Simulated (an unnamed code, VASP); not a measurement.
# Cross-check of SiO2 (Stishovite) between VASP and the unnamed code, part 2 of 2

Aim: how closely do two programs agree when they are given the same cell, functional and k mesh? The cell is taken from a series of runs on this material, whose earlier steps may have relaxed, scaled, displaced or heated it; both programs get it as it stands.

VASP 6.6.1 and the unnamed code.

So far: The structure; VASP: G0W0 gap, LDA.

### Step 3. The unnamed code: G0W0 gap, LDA

Level of this step: the unnamed code beside VASP: G0W0 on Kohn-Sham DFT, plane waves, LDA (unnamed code).

The unnamed code runs on its PAW soft_1 files.

The same cell, functional (in two slightly different forms) and mesh now go to the unnamed code, which takes its cutoff from its data sets.

Contents of input.yaml:

```yaml
crystal:
  lattice:
    - [4.1773, 0.0, 0.0]
    - [0.0, 4.1773, 0.0]
    - [0.0, 0.0, 2.6652]
  atoms:
    - { symbol: Si, position: [0.0, 0.0, 0.0] }
    - { symbol: Si, position: [0.5, 0.5, 0.5] }
    - { symbol: O, position: [0.3059, 0.3059, 0.0] }
    - { symbol: O, position: [0.1941, 0.8059, 0.5] }
    - { symbol: O, position: [0.6941, 0.6941, 0.0] }
    - { symbol: O, position: [0.8059, 0.1941, 0.5] }
kpoints:
  mp_grid: { grid: [4, 4, 6] }
hamiltonian:
  xc: lda
  pseudopotentials: { kind: paw, paw: { folder: soft_1 }, xc_functional: pbe }
scf:
  occupations: { method: fixed }
gw:
  n_empty_bands: 105
  ecut_chi: 100
  qp_bands: [v2, c2]
  qp_kpoints: band_edges
  screening: { model: contour_deformation }
```

Started as:

```console
$ dft run input.yaml --threads 2 --pin off --max-ram 73728MiB --backend cuda --events-out ev --progress --plain --runs-dir out --devices 1 --max-vram 13GiB
```

Numbers of over 12 decimals in the logs are rounded to 6 here.

The log of the run:

```text
GPUs: using 1 of 1 available (devices: 1).
Engine: dft, x86_64-unknown-linux-gnu
Pseudopotentials: kind: paw
Pseudopotential: Si, paw, valence charge 4, recommended cutoff 420 eV (normal), soft_1/Si.paw
Pseudopotential: O, paw, valence charge 6, recommended cutoff 420 eV (normal), soft_1/O.paw
Functional definition: SPW92
  exchange = slater_x
  correlation = pw_c
device memory: the entry about to start is reckoned to put 0.6 GiB on a device that reports 50.5 GiB free (of which the cap on the GPU budget leaves the run 13.0 GiB)
GPU FFT provider: cuFFT
GPU libraries: cuBLAS 13.8.2, cuFFT 12.4.0, cuSOLVER 12.3.4
Crystal: 6 atoms, lattice volume = 46.507 Å³
Basis set: ecut = 420 eV, 913 PW (Γ)
Bands: 22, of which v1, the nominal top of the filled ones, is band 16 counted from 1 (15 counted from 0)
Symmetry: 16 space group operations
Space group: P42/mnm (ITA 136), of the structure as read, at distance tolerance 3.6e-5 Å
k-points: 24 of 96
Non-local potential: Si, projectors of the file, l = 0: 2, l = 1: 2, l = 2: 1
Non-local potential: O, projectors of the file, l = 0: 2, l = 1: 2, l = 2: 1
PAW form: soft (Blöchl's): semilocal exchange-correlation on the pseudo side does not see the compensation charge
PAW frozen core: Si, regenerated for the run's functional, and the local potential with it (the file was generated under x = pbe(κ = 0.804, μ = 0.219515), c = pbe(β = 0.066725))
PAW frozen core: O, regenerated for the run's functional, and the local potential with it (the file was generated under x = pbe(κ = 0.804, μ = 0.219515), c = pbe(β = 0.066725))
PAW one-centre angular grid: Si, 110 points (default); XC on 64 Gauss nodes
PAW one-centre angular grid: O, 110 points (default); XC on 64 Gauss nodes
Initial density: superposition of atomic densities (chi_scale 0.1, normalization cell, long waves kept (reshape's long-wave potential 0.00 eV rms))
Initial wavefunctions: pseudopotential atomic-orbital guess
GPU buffer pool allocated for 16200 grid points (all kernels)
GPU transforms: local potential and band sums: pruned to the plane-wave sphere, on 27×27×18
Functional: x = slater, c = lda
SCF iter   1: F=—  HF=-3447.501197 eV  |F-HF|=—  |Δ(HF+E_count)|=         —  Δρ=1.38e-1  dr2=7.05e0  ethr=3.10e-3  ⟨swp⟩=4.2  Hψ=2376  notcnv=0  defer=95
preconditioner: auto → none  [insulator: Δε(μ)=6.740 eV  Ē_g=19.490 eV  n_scr=10 (ndim 8)  ℏωp=30.8 eV  f_vac=0.000  ε∞_Penn≈3.5]
SCF iter   2: F=—  HF=-3445.622640 eV  |F-HF|=—  |Δ(HF+E_count)|=    1.88e0  Δρ=6.34e-2  dr2=7.04e-1  ethr=3.10e-3  ⟨swp⟩=3.0  Hψ=1276  notcnv=0  defer=86
SCF iter   3: F=—  HF=-3445.442027 eV  |F-HF|=—  |Δ(HF+E_count)|=   1.81e-1  Δρ=2.22e-2  dr2=8.06e-2  ethr=2.20e-3  ⟨swp⟩=2.4  Hψ=1027  notcnv=0  defer=95
SCF iter   4: F=—  HF=-3445.444033 eV  |F-HF|=—  |Δ(HF+E_count)|=   2.01e-3  Δρ=1.49e-3  dr2=4.06e-4  ethr=2.52e-4  ⟨swp⟩=2.0  Hψ=552  notcnv=0  defer=96
SCF iter   5: F=—  HF=-3445.444202 eV  |F-HF|=—  |Δ(HF+E_count)|=   1.69e-4  Δρ=2.41e-4  dr2=9.97e-6  ethr=1.27e-6  ⟨swp⟩=2.0  Hψ=863  notcnv=0  defer=96
SCF iter   6: F=—  HF=-3445.444207 eV  |F-HF|=—  |Δ(HF+E_count)|=   4.18e-6  Δρ=5.92e-5  dr2=7.61e-7  ethr=3.12e-8  ⟨swp⟩=2.0  Hψ=912  notcnv=0  defer=27
SCF iter   7: F=-3445.444206 eV  HF=-3445.444206 eV  |F-HF|=3.47e-8  |Δ(HF+E_count)|=   2.29e-7  Δρ=1.41e-5  dr2=4.68e-8  ethr=3.13e-10  ⟨swp⟩=9.5  Hψ=2282  notcnv=0
SCF 1 converged in 7 iterations: F = -3445.444206 eV  dr2 = 4.68e-8
  greatest PAW one-centre occupation: 0.853 electrons in one spin orbital (limit 2), on the O atom at site 4 (counted from 0), in its partial waves of l = 0
device memory: the entry about to start is reckoned to put 0.6 GiB on a device that reports 50.3 GiB free (of which the cap on the GPU budget leaves the run 13.0 GiB)
NSCF: frozen V_eff on 24 k-points, pencils in batches of 32, up to order 88
the band table was solved once the SCF had ended and its energy, with any forces and stress, was formed, with the checks that follow a solve (2734 applications of the Hamiltonian). They found nothing against the state; the energy, forces and stress were not computed again (output.eigenvalues in the input reference)
device memory: the entry about to start is reckoned to put 1.1 GiB on a device that reports 50.8 GiB free (of which the cap on the GPU budget leaves the run 13.0 GiB)
NSCF: frozen V_eff on 24 k-points
G₀W₀ screening: q 1/24
[... further progress lines ...]
SCF converged after 7 iterations
Free energy (F): -3445.444206 eV
Harris-Foulkes:  -3445.444206 eV  (|F-HF|=3.47e-8)
Internal energy: -3445.444206 eV  (E = F + TS)
E sigma→0 (E₀):  -3445.444206 eV
Fermi energy:    10.265063 eV
--- Per-component energies (eV) ---
  E_band       = 56.645287
  E_kinetic    = 783.339935
  E_local      = -1203.707830  (includes V_loc(G=0)·N_el)
  E_nonlocal   = 260.339700
  E_hartree    = 435.747429
  E_xc         = -399.942316
  E_vxc        = -467.041446  (∫ρ·V_xc dr)
  E_paw        = -1581.590169  (= ΣΔE_a)
  E_vpaw       = -187.790817  (= ΣTr[D̂ρ^β])
  E_aug_tail   = 0.003251  (compensation charges beyond the density's cutoff)
  E_ewald      = -1740.190554
  E_core_change = 0.556347  (= ΣΔE_core)
  E_smearing   = -0.000000  (= −TS)
  E_closure    = 0.000000  (closes the sum)
  Σ components = -3445.444206   (vs F -3445.444206, Δ=0.00e0)
--- Band table (eV; the first three rows and the last of 24) ---
  k-point 0: bands = [... 12 lower, 7.7220, 9.3634, 9.3634, 10.2651, 15.8871, 16.7498, 18.6194, 18.6194, ... 2 higher]
  k-point 1: bands = [... 12 lower, 6.6162, 9.0847, 9.0847, 9.9142, 16.9918, 18.5595, 20.0864, 20.0864, ... 2 higher]
  k-point 2: bands = [... 12 lower, 5.4370, 8.2553, 8.2553, 8.7957, 18.0972, 20.4376, 20.8385, 22.3976, ... 2 higher]
  k-point 23: bands = [... 12 lower, 8.4713, 8.4713, 8.6902, 8.6902, 17.3258, 17.3258, 21.0346, 21.0346, ... 2 higher]
--- G₀W₀: contour deformation, 5 samples at zero and on the imaginary axis and 2 off it, 96 q-points, 105 empty bands' worth ---
  eigenvalues of the whole cell's RPA ε∞ on this k-mesh (on a slab, of 1 + 4πα/V) = 3.3270, 3.3270, 3.4923; static W/v taken at q = 0 is 0.295483
  bands read: the sum over 121 bands ends inside a degenerate multiplet in 15 slots, whose members it reads at an even weight; the widest, k=0: bands 121 to 122 (counted from 1) at 1/2 each
  gw.qp_kpoints: band_edges: 5 of 24 stored k-points solved, in 1 pass; an edge of the gap read off the rows below is read off those points alone
    valence top: of the k-points left out ik 5 came nearest to being solved in a further pass, in band 16 (counted from 1, as in the quasiparticle table): it holds the edge there only if its correction is more favourable than any solved in that band by at least 0.607 eV; those differ by 0.316 eV
    conduction bottom: of the k-points left out ik 12 came nearest to being solved in a further pass, in band 17 (counted from 1, as in the quasiparticle table): it holds the edge there only if its correction is more favourable than any solved in that band by at least 1.070 eV; those differ by 0.275 eV
    ik  band        ε_KS         Σx   Σc(E_QP)       V_xc       Z   E_QP_lin       E_QP  E_QP is
     0    15      9.3634   -27.7190     4.6804   -22.1749  0.8159     8.4954     8.4997  root
     0    16     10.2651   -28.1766     4.9349   -22.3568  0.8137     9.3756     9.3801  root
     0    17     15.8871   -13.9757    -4.3752   -20.1910  0.8468    17.7420    17.7272  root
     0    18     16.7498    -7.7890    -4.5348   -14.1467  0.8615    18.5872    18.5726  root
     1    15      9.0847   -27.5115     4.7228   -21.8761  0.8150     8.1673     8.1721  root
     1    16      9.9142   -27.8487     4.9599   -21.9422  0.8131     8.9623     8.9676  root
     1    17     16.9918   -14.2615    -4.4492   -20.7950  0.8413    19.0968    19.0762  root
     1    18     18.5595    -9.3742    -4.7281   -16.2105  0.8490    20.6906    20.6677  root
     4    15      9.2617   -27.6397     4.7268   -22.0170  0.8151     8.3611     8.3658  root
     4    16      9.7985   -27.6919     4.8870   -21.8605  0.8134     8.8488     8.8541  root
     4    17     16.7359   -13.9741    -4.3875   -20.3355  0.8433    18.7278    18.7098  root
     4    18     17.2820    -8.3209    -4.5935   -14.8087  0.8579    19.1929    19.1764  root
    20    15      7.9465   -26.5409     5.1165   -20.2230  0.8072     6.7349     6.7451  root
    20    16      7.9465   -26.5409     5.1165   -20.2230  0.8072     6.7349     6.7451  root
    20    17     17.5661   -11.0022    -4.7185   -17.7962  0.8479    19.6630    19.6415  root
    20    18     17.5661   -11.0022    -4.7185   -17.7962  0.8479    19.6630    19.6415  root
    23    15      8.6902   -27.3377     5.1023   -21.1295  0.8092     7.5763     7.5843  root
    23    16      8.6902   -27.3377     5.1023   -21.1295  0.8092     7.5763     7.5843  root
    23    17     17.3258   -11.8955    -4.5394   -18.5505  0.8487    19.4623    19.4414  root
    23    18     17.3258   -11.8955    -4.5394   -18.5505  0.8487    19.4623    19.4414  root
```

It took 13 s on 1 × NVIDIA H100 80GB HBM3 (shared by up to 6 runs) with 2 threads of AMD EPYC 7R13 (Zen 3), shared host; peak memory 1.1 GiB.

Reading the cycles: dr2 is the Hartree energy of the density residual (eV), the measure of convergence; HF is the Harris–Foulkes estimate of the energy, which meets the free energy F at convergence.

### Step 4. Differences

Known differences besides the potentials themselves: the two LDA forms differ slightly; fixed occupations in the unnamed code, narrow Gaussian smearing in VASP; the cutoff is 420 eV in the unnamed code and 440 eV in VASP; VASP's log shows a relativistic correction to its local exchange, the unnamed code's none; the unnamed code integrates over frequency by contour deformation, VASP on a grid of NOMEGA points; the unnamed code's G0W0 levels solve the quasiparticle equation, VASP's are linearised. Total energies have different zeros and are not compared.

Both answers:

| quantity | unnamed code | VASP | difference |
| --- | --- | --- | --- |
| G0W0 gap on the mesh (eV) | 8.35 | 8.26 | +0.09 |
| Kohn-Sham gap under it (eV) | 5.62 | 5.62 | 0.00 |

### Step 5. Results

```yaml
difference_in_g0w0_gap_on_the_mesh_g0w0_gap_lda: 0.088 eV
```

In words: The difference in G0W0 gap on the mesh is 0.088 eV (G0W0 gap, LDA). How closely two codes agree says nothing of how well the functional describes the real material.

[Lines on the potential files, build, host, timing and source positions are cut from VASP's logs without a mark.]

[Logs are printed without paths, hosts, clocks, repeated set-up lines and the standing remarks that a program may print on its own settings, such as how far it seeks lower states.]

[Hosts, paths, dates, database ids (printed as entryN), source tags and the programs' standing remarks are cut or masked in the printed files.]
